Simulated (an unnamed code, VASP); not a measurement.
## Cross-check of Ge between VASP and the unnamed code

One calculation is typed for both programs; each brings its own data sets. How far apart do they land? The cell is taken from a series of runs on this material, whose earlier steps may have relaxed, scaled, displaced or heated it; both programs get it as it stands.

Method: plane waves, with VASP 6.6.1 beside it; PBE, in the unnamed code.

### Step 1. The starting structure

The cell holds 2 atoms: 2 Ge. Cell: a = 4.205 Å, b = 4.085 Å, c = 25.160 Å, α = 90.0°, β = 90.0°, γ = 121.0°. Vacuum lies along c.

Coordinates:

```
Ge
1.0
     4.20525    0.00000    0.00000
    -2.10262    3.50178    0.00000
     0.00000    0.00000   25.16000
Ge
2
Direct
  0.33160 0.66320 0.41042
  0.66840 0.33680 0.38450
```

### Step 2. VASP: zone-centre phonons, PBE

Second derivatives magnify differences that forces hide, and they need a tight electronic threshold.

Lines of VASP's logs that name or quote its potential files are left out.

Contents of INCAR:

```
SYSTEM = Ge
PREC = Accurate
ENCUT = 500
EDIFF = 1E-08
NELM = 120
ISMEAR = 1
SIGMA = 0.2
LREAL = .FALSE.
ALGO = Normal
GGA = PE
NBANDS = 20
LORBIT = 11
LWAVE = .FALSE.
LCHARG = .FALSE.
ISIF = 2
LDIPOL = .TRUE.
IDIPOL = 3
DIPOL = 0.5 0.5 0.397
LVHAR = .TRUE.
IBRION = 8
LASPH = .TRUE.
GGA_COMPAT = .FALSE.
NELMDL = -8
KPAR = 2
```

Contents of POSCAR:

```
Ge
1.0
    4.2052463060      0.0000000000      0.0000000000
   -2.1026231530      3.5017789714      0.0000000000
    0.0000000000      0.0000000000     25.1600000000
Ge
2
Direct
    0.3316003310      0.6632006619      0.4104154331
    0.6683996690      0.3367993381      0.3844971265
```

Contents of KPOINTS:

```
Automatic mesh
0
Gamma
12 12 1
0 0 0
```

PAW data sets: Ge_d (PBE family, release 64).

Command:

```sh
$ mpirun -np 2 vasp_std
```

Numbers of over 12 decimals in the logs are rounded to 6 here.

The program printed:

```text
[banner, memory and clock lines left out]
running    2 mpi-ranks, on    1 nodes
 distrk:  each k-point on    1 cores,    2 groups
 distr:  one band on    1 cores,    1 groups

 POSCAR found type information on POSCAR Ge
 POSCAR found :  1 types and       2 ions
 LDA part: xc-table for (Slater+PW92), standard interpolation
 POSCAR, INCAR and KPOINTS ok, starting setup
 FFT: planning ... GRIDC
 FFT: planning ... GRID_SOFT
 FFT: planning ... GRID
 WAVECAR not read
 entering main loop
       N       E                     dE             d eps       ncg     rms          rms(c)
DAV:   1     0.153428505928E+03    0.15343E+03   -0.13838E+04  2072   0.136E+03
DAV:   2     0.813883490731E+01   -0.14529E+03   -0.14162E+03  2308   0.264E+02
DAV:   3    -0.747071928562E+01   -0.15610E+02   -0.15560E+02  2220   0.109E+02
DAV:   4    -0.814677185345E+01   -0.67605E+00   -0.67542E+00  2188   0.267E+01
DAV:   5    -0.818098696597E+01   -0.34215E-01   -0.34214E-01  2392   0.572E+00
DAV:   6    -0.818193431672E+01   -0.94735E-03   -0.94735E-03  2380   0.827E-01
DAV:   7    -0.818197273776E+01   -0.38421E-04   -0.38421E-04  2556   0.158E-01
DAV:   8    -0.818197373123E+01   -0.99348E-06   -0.99358E-06  2500   0.247E-02    0.267E+00
DAV:   9    -0.810143077456E+01    0.80543E-01   -0.37719E-02  2192   0.275E+00    0.158E+00
DAV:  10    -0.804713155167E+01    0.54299E-01   -0.11962E-01  2108   0.391E+00    0.164E-01
DAV:  11    -0.804725623016E+01   -0.12468E-03   -0.17962E-02  2088   0.182E+00    0.844E-02
DAV:  12    -0.804655836511E+01    0.69787E-03   -0.13102E-03  2524   0.381E-01    0.493E-02
DAV:  13    -0.804609321592E+01    0.46515E-03   -0.31382E-04  2012   0.101E-01    0.202E-02
DAV:  14    -0.804592202072E+01    0.17120E-03   -0.10099E-04  2104   0.638E-02    0.148E-02
[...]
DAV:  19    -0.804681874497E+01   -0.65838E-04   -0.24043E-06  1968   0.759E-03    0.845E-04
DAV:  20    -0.804684807587E+01   -0.29331E-04   -0.10101E-06  1744   0.385E-03    0.527E-04
DAV:  21    -0.804686671607E+01   -0.18640E-04   -0.85826E-07  1620   0.208E-03    0.240E-04
DAV:  22    -0.804686928363E+01   -0.25676E-05   -0.43108E-08  1908   0.899E-04    0.117E-04
DAV:  23    -0.804687081853E+01   -0.15349E-05   -0.40323E-08  1580   0.642E-04    0.584E-05
DAV:  24    -0.804687090310E+01   -0.84562E-07    0.14905E-10  1864   0.334E-04    0.251E-05
DAV:  25    -0.804687097752E+01   -0.74425E-07   -0.30391E-10  1524   0.204E-04    0.136E-05
DAV:  26    -0.804687098028E+01   -0.27603E-08    0.87524E-10  1640   0.138E-04
   1 F= -.80468710E+01 E0= -.80464295E+01  d E =-.132453E-02
 Linear response reoptimize wavefunctions to high precision
DAV:   1    -0.804687098321E+01   -0.29268E-08    0.94522E-10  1540   0.873E-05
DAV:   2    -0.804687098320E+01    0.72760E-11    0.98104E-10  1376   0.606E-05
 Linear response DOF=           3
 Linear response progress:
  Degree of freedom:   1/  3
       N       E                     dE             d eps       ncg     rms          rms(c)
RMM:   1    -0.187648855909E+00   -0.18765E+00    0.69534E+00  3678   0.418E+01
RMM:   2    -0.194821329534E+00   -0.71725E-02   -0.15373E-02  4854   0.110E+00    0.693E-02
RMM:   3    -0.195015556436E+00   -0.19423E-03   -0.17384E-03  5244   0.417E-01    0.404E-02
RMM:   4    -0.195017478612E+00   -0.19222E-05   -0.20329E-04  5313   0.144E-01    0.574E-03
RMM:   5    -0.195028152072E+00   -0.10673E-04   -0.27277E-05  5679   0.561E-02    0.227E-03
RMM:   6    -0.195039135454E+00   -0.10983E-04   -0.17744E-06  5812   0.206E-02    0.713E-04
RMM:   7    -0.195042276518E+00   -0.31411E-05   -0.11467E-06  5849   0.865E-03    0.333E-04
RMM:   8    -0.195042442175E+00   -0.16566E-06    0.11640E-07  5816   0.391E-03    0.197E-04
RMM:   9    -0.195043289962E+00   -0.84779E-06   -0.16504E-07  5925   0.177E-03    0.428E-05
RMM:  10    -0.195043470413E+00   -0.18045E-06    0.54465E-08  5968   0.876E-04    0.342E-05
RMM:  11    -0.195043806207E+00   -0.33579E-06   -0.48991E-08  6271   0.429E-04    0.830E-06
RMM:  12    -0.195043891066E+00   -0.84859E-07   -0.51346E-08  6034   0.194E-04    0.407E-06
RMM:  13    -0.195043899977E+00   -0.89110E-08   -0.56486E-08  5684   0.130E-04    0.339E-06
 first order change of Fermi-energy   0.70689E-03
 force on displaced ion       1 direction 1 :  -9.072  -0.027  -0.007
 Linear response progress:
  Degree of freedom:   2/  3
       N       E                     dE             d eps       ncg     rms          rms(c)
RMM:   1    -0.187151574164E+00   -0.18715E+00    0.70955E+00  2114   0.421E+01
RMM:   2    -0.194336775080E+00   -0.71852E-02   -0.16155E-02  2852   0.113E+00    0.695E-02
RMM:   3    -0.194532179506E+00   -0.19540E-03   -0.17087E-03  3041   0.415E-01    0.405E-02
RMM:   4    -0.194528612203E+00    0.35673E-05   -0.20272E-04  3115   0.145E-01    0.573E-03
RMM:   5    -0.194540473059E+00   -0.11861E-04   -0.26834E-05  3272   0.567E-02    0.234E-03
RMM:   6    -0.194553312444E+00   -0.12839E-04   -0.19722E-06  3353   0.206E-02    0.676E-04
RMM:   7    -0.194556116408E+00   -0.28040E-05   -0.10302E-06  3397   0.846E-03    0.314E-04
RMM:   8    -0.194556169846E+00   -0.53438E-07    0.85737E-08  3355   0.362E-03    0.130E-04
RMM:   9    -0.194556613604E+00   -0.44376E-06   -0.12207E-07  3433   0.160E-03    0.496E-05
RMM:  10    -0.194557000779E+00   -0.38717E-06    0.13624E-08  3387   0.748E-04    0.206E-05
RMM:  11    -0.194557200468E+00   -0.19969E-06   -0.23579E-08  3472   0.378E-04    0.778E-06
RMM:  12    -0.194557327731E+00   -0.12726E-06   -0.25112E-09  3703   0.197E-04    0.388E-06
RMM:  13    -0.194557295696E+00    0.32035E-07   -0.37703E-09  3257   0.106E-04    0.310E-06
RMM:  14    -0.194557344944E+00   -0.49248E-07   -0.42185E-09  3562   0.719E-05    0.269E-06
RMM:  15    -0.194557324713E+00    0.20231E-07   -0.15910E-09  3325   0.564E-05    0.170E-06
RMM:  16    -0.194557350193E+00   -0.25480E-07   -0.46041E-09  3545   0.465E-05    0.999E-07
RMM:  17    -0.194557349896E+00    0.29673E-09   -0.45539E-09  3643   0.397E-05    0.453E-07
 first order change of Fermi-energy  -0.13688E+00
 force on displaced ion       1 direction 2 :   0.000  -9.705   0.187
 Linear response progress:
  Degree of freedom:   3/  3
       N       E                     dE             d eps       ncg     rms          rms(c)
RMM:   1    -0.203690719230E+00   -0.20369E+00    0.85274E+00  1742   0.510E+01
RMM:   2    -0.200621427423E+00    0.30693E-02   -0.50686E-02  2823   0.445E+00    0.236E-01
RMM:   3    -0.196978890739E+00    0.36425E-02   -0.18166E-02  2942   0.138E+00    0.606E-02
RMM:   4    -0.197318533443E+00   -0.33964E-03   -0.25914E-03  2993   0.516E-01    0.436E-02
RMM:   5    -0.197377225111E+00   -0.58692E-04   -0.63556E-04  3389   0.228E-01    0.206E-02
RMM:   6    -0.197618117942E+00   -0.24089E-03   -0.75912E-05  2973   0.899E-02    0.985E-03
RMM:   7    -0.197804511500E+00   -0.18639E-03   -0.34804E-05  3191   0.428E-02    0.541E-03
RMM:   8    -0.197888156696E+00   -0.83645E-04   -0.17492E-05  3218   0.204E-02    0.265E-03
RMM:   9    -0.197914902461E+00   -0.26746E-04   -0.12041E-05  3627   0.101E-02    0.142E-03
RMM:  10    -0.197914577485E+00    0.32498E-06   -0.83287E-06  3001   0.617E-03    0.678E-04
RMM:  11    -0.197914201545E+00    0.37594E-06   -0.17958E-06  3000   0.347E-03    0.406E-04
RMM:  12    -0.197909545262E+00    0.46563E-05   -0.79223E-07  3030   0.284E-03    0.253E-04
RMM:  13    -0.197906133809E+00    0.34115E-05   -0.21599E-07  2988   0.157E-03    0.917E-05
RMM:  14    -0.197903774799E+00    0.23590E-05   -0.10609E-07  3099   0.845E-04    0.543E-05
RMM:  15    -0.197903424229E+00    0.35057E-06    0.25486E-08  3230   0.471E-04    0.242E-05
RMM:  16    -0.197903197106E+00    0.22712E-06   -0.18730E-09  3480   0.269E-04    0.179E-05
RMM:  17    -0.197903632949E+00   -0.43584E-06   -0.32051E-08  3033   0.199E-04    0.953E-06
RMM:  18    -0.197904124471E+00   -0.49152E-06    0.65929E-09  3096   0.155E-04    0.946E-06
RMM:  19    -0.197904445675E+00   -0.32120E-06   -0.11991E-08  3478   0.960E-05    0.433E-06
RMM:  20    -0.197904726726E+00   -0.28105E-06   -0.85892E-09  3482   0.629E-05    0.188E-06
RMM:  21    -0.197904790992E+00   -0.64266E-07   -0.12401E-08  3199   0.567E-05    0.147E-06
RMM:  22    -0.197904819507E+00   -0.28515E-07   -0.22982E-09  3301   0.472E-05    0.627E-07
RMM:  23    -0.197904820746E+00   -0.12394E-08   -0.26736E-09  3474   0.396E-05    0.288E-07
 first order change of Fermi-energy   0.66430E+00
 force on displaced ion       1 direction 3 :  -0.000   0.182  -2.950
 Linear response finished
```

Hardware: 2 MPI ranks of Intel Xeon Platinum 8488C (Sapphire Rapids), shared host.

Parts of OUTCAR (step 2):

```text
ion  position               nearest neighbor table
   1  0.332  0.663  0.410-   2 2.45   2 2.48   2 2.48
   2  0.668  0.337  0.384-   1 2.45   1 2.48   1 2.48

  LATTYP: Found a base centered orthorhombic cell.
 ALAT       =     4.2052463060
 B/A-ratio  =     1.6654334689
 C/A-ratio  =     5.9830026993

 Subroutine GETGRP returns: Found  4 space group operations
 (whereof  2 operations were pure point group operations)

The static configuration has the point symmetry C_1h.
 The point group associated with its full space group is C_2h.

 Found     43 irreducible k-points:

   k-points           NKPTS =     43   k-points in BZ     NKDIM =     43   number of bands    NBANDS=     20

   dimension x,y,z NGX =    32 NGY =   30 NGZ =  192
   dimension x,y,z NGXF=    64 NGYF=   60 NGZF=  384

   ENCUT  =  500.0 eV  36.75 Ry    6.06 a.u.   7.67  7.45 45.87*2*pi/ulx,y,z

   NELECT =      28.0000    total number of electrons

 k-points in reciprocal lattice and weights: Automatic mesh
   0.00000000  0.00000000  0.00000000       0.007
   0.08333333  0.00000000  0.00000000       0.028
   0.16666667  0.00000000  0.00000000       0.028
   0.25000000  0.00000000  0.00000000       0.028
   0.33333333  0.00000000  0.00000000       0.028
   0.41666667  0.00000000  0.00000000       0.028
   0.50000000  0.00000000  0.00000000       0.014
   0.00000000  0.08333333  0.00000000       0.014
   0.08333333  0.08333333  0.00000000       0.028
[...]
0.16666667  0.41666667  0.00000000       0.014
   0.00000000  0.50000000  0.00000000       0.007

 dipolmoment           0.000000      0.000000     -0.000001 electrons x Angstroem

 average (electrostatic) potential at core
       1 -82.4779       2 -82.4779

  Total       -1.5253085     -0.4940265     -0.0289294      0.0000000      0.0011086      0.0000000
  in kB       -6.5959516     -2.1363383     -0.1251005      0.0000000      0.0047941      0.0000000
  external PRESSURE =      -2.9524635 kB  Pullay stress =       0.0000000 kB

  energy-cutoff  :      500.00
  volume of cell :      370.50
      direct lattice vectors                 reciprocal lattice vectors
     4.205246306  0.000000000  0.000000000     0.237798199  0.142784569  0.000000000
    -2.102623153  3.501778971  0.000000000     0.000000000  0.285569137  0.000000000
     0.000000000  0.000000000 25.160000000     0.000000000  0.000000000  0.039745628

 POSITION                                       TOTAL-FORCE (eV/Angst)
 -----------------------------------------------------------------------------------
      0.00000      2.32238     10.32605        -0.000000      0.001962      0.000147
      2.10262      1.17940      9.67395         0.000000     -0.001962     -0.000147
 -----------------------------------------------------------------------------------
    total drift:                                0.000001      0.000001     -0.000394

 Eigenvectors and eigenvalues of the dynamical matrix
 ----------------------------------------------------

   1 f  =    8.085067 THz    50.799976 2PiTHz  269.688815 cm-1    33.437136 meV
             X         Y         Z           dx          dy          dz
      0.000000  2.322382 10.326052     0.000000   -0.706843    0.019300
      2.102623  1.179397  9.673948    -0.000000    0.706843   -0.019300

   2 f  =    7.814850 THz    49.102149 2PiTHz  260.675327 cm-1    32.319607 meV
             X         Y         Z           dx          dy          dz
      0.000000  2.322382 10.326052     0.707107    0.000000    0.000000
      2.102623  1.179397  9.673948    -0.707107    0.000000   -0.000000

   3 f  =    4.452174 THz    27.973834 2PiTHz  148.508536 cm-1    18.412704 meV
             X         Y         Z           dx          dy          dz
      0.000000  2.322382 10.326052     0.000000   -0.019300   -0.706843
      2.102623  1.179397  9.673948    -0.000000    0.019300    0.706843

   4 f/i=    0.000000 THz     0.000000 2PiTHz    0.000002 cm-1     0.000000 meV
             X         Y         Z           dx          dy          dz
      0.000000  2.322382 10.326052     0.287966    0.615903    0.194265
      2.102623  1.179397  9.673948     0.287966    0.615903    0.194265

   5 f/i=    0.000000 THz     0.000001 2PiTHz    0.000004 cm-1     0.000000 meV
             X         Y         Z           dx          dy          dz
      0.000000  2.322382 10.326052    -0.210685   -0.111473    0.665722
      2.102623  1.179397  9.673948    -0.210685   -0.111473    0.665722

   6 f/i=    0.000000 THz     0.000001 2PiTHz    0.000005 cm-1     0.000001 meV
             X         Y         Z           dx          dy          dz
      0.000000  2.322382 10.326052     0.610481   -0.328994    0.138114
      2.102623  1.179397  9.673948     0.610481   -0.328994    0.138114

 ELASTIC MODULI CONTR FROM IONIC RELAXATION (kBar)
 Direction    XX          YY          ZZ          XY          YZ          ZX
 --------------------------------------------------------------------------------
 XX        -377.2363   -349.5600   -346.6873      0.0000    -13.3441      0.0000
 YY        -349.5600   -384.7725   -347.4895      0.0000     12.4283      0.0000
 ZZ        -346.6873   -347.4895   -329.9236      0.0000     -1.5745      0.0000
 XY           0.0000      0.0000      0.0000     -7.4614      0.0000    -11.0837
 YZ         -13.3441     12.4283     -1.5745      0.0000    -10.5727      0.0000
 ZX           0.0000      0.0000      0.0000    -11.0837      0.0000    -16.4646
 --------------------------------------------------------------------------------

 vacuum level on the upper side and lower side of the slab         1.134         1.134
```

The gap is read on the k-mesh alone, so it is an upper bound where the band edges lie off the mesh. Energies printed during the response cycles are not total energies of the cell. The gap is under twice the smearing width, so the edge states are partly filled and the run can't tell a small gap from a semimetal. Methfessel-Paxton smearing is not meant for a cell with a gap.

### Rerun: the dipole correction in a response run

The input of VASP's phonon run in step 2 combines linear response (IBRION = 8) with the dipole correction (LDIPOL). VASP doesn't warn of that, but in this version the combination can spoil the modes that move atoms along the normal.

The rerun leaves the dipole correction out. Changes to INCAR:

```diff
-LDIPOL = .TRUE.
-IDIPOL = 3
-DIPOL = 0.5 0.5 0.397
-LVHAR = .TRUE.
-KPAR = 2
+KPAR = 4
```

KPAR shares the k points among the ranks. Before and after:

| run | LDIPOL |
| --- | --- |
| first run | on |
| rerun | off |
| finite displacements | on |

The modes in cm⁻¹, with imaginary ones negative and each column sorted, so that a row need not be the same vibration throughout:

| no. | first run | rerun | finite displacements |
| --- | --- | --- | --- |
| 1 | 0.0 | 0.0 | 0.0 |
| 2 | 0.0 | 0.0 | 0.0 |
| 3 | 0.0 | 0.0 | 0.0 |
| 4 | 148.5 | 147.5 | 148.1 |
| 5 | 260.7 | 260.7 | 260.7 |
| 6 | 269.7 | 269.7 | 269.7 |

Finite displacements (IBRION = 6) are an independent check, and do work with the dipole correction. Row by row, the rerun and that check differ by at most 0.6 cm⁻¹. The first run was on 2 MPI ranks of Intel Xeon Platinum 8488C (Sapphire Rapids), shared host. The new runs used another build of VASP 6.6.1, on 4 MPI ranks of AMD EPYC (Zen 4) in a virtual machine, shared host.

Row by row, the first run and the rerun differ by at most 1.0 cm⁻¹. The other numbers above are still those of the first settings.

(Continued in part 2 of 2.)

[Lines on the potential files, build, host, timing and source positions are cut from VASP's logs without a mark.]

[Logs are printed without paths, hosts, clocks, repeated set-up lines and the standing remarks that a program may print on its own settings, such as how far it seeks lower states.]

[Hosts, paths, dates, database ids (printed as entryN), source tags and the programs' standing remarks are cut or masked in the printed files.]

[VASP runs that did not converge can be left out without a line of their own.]
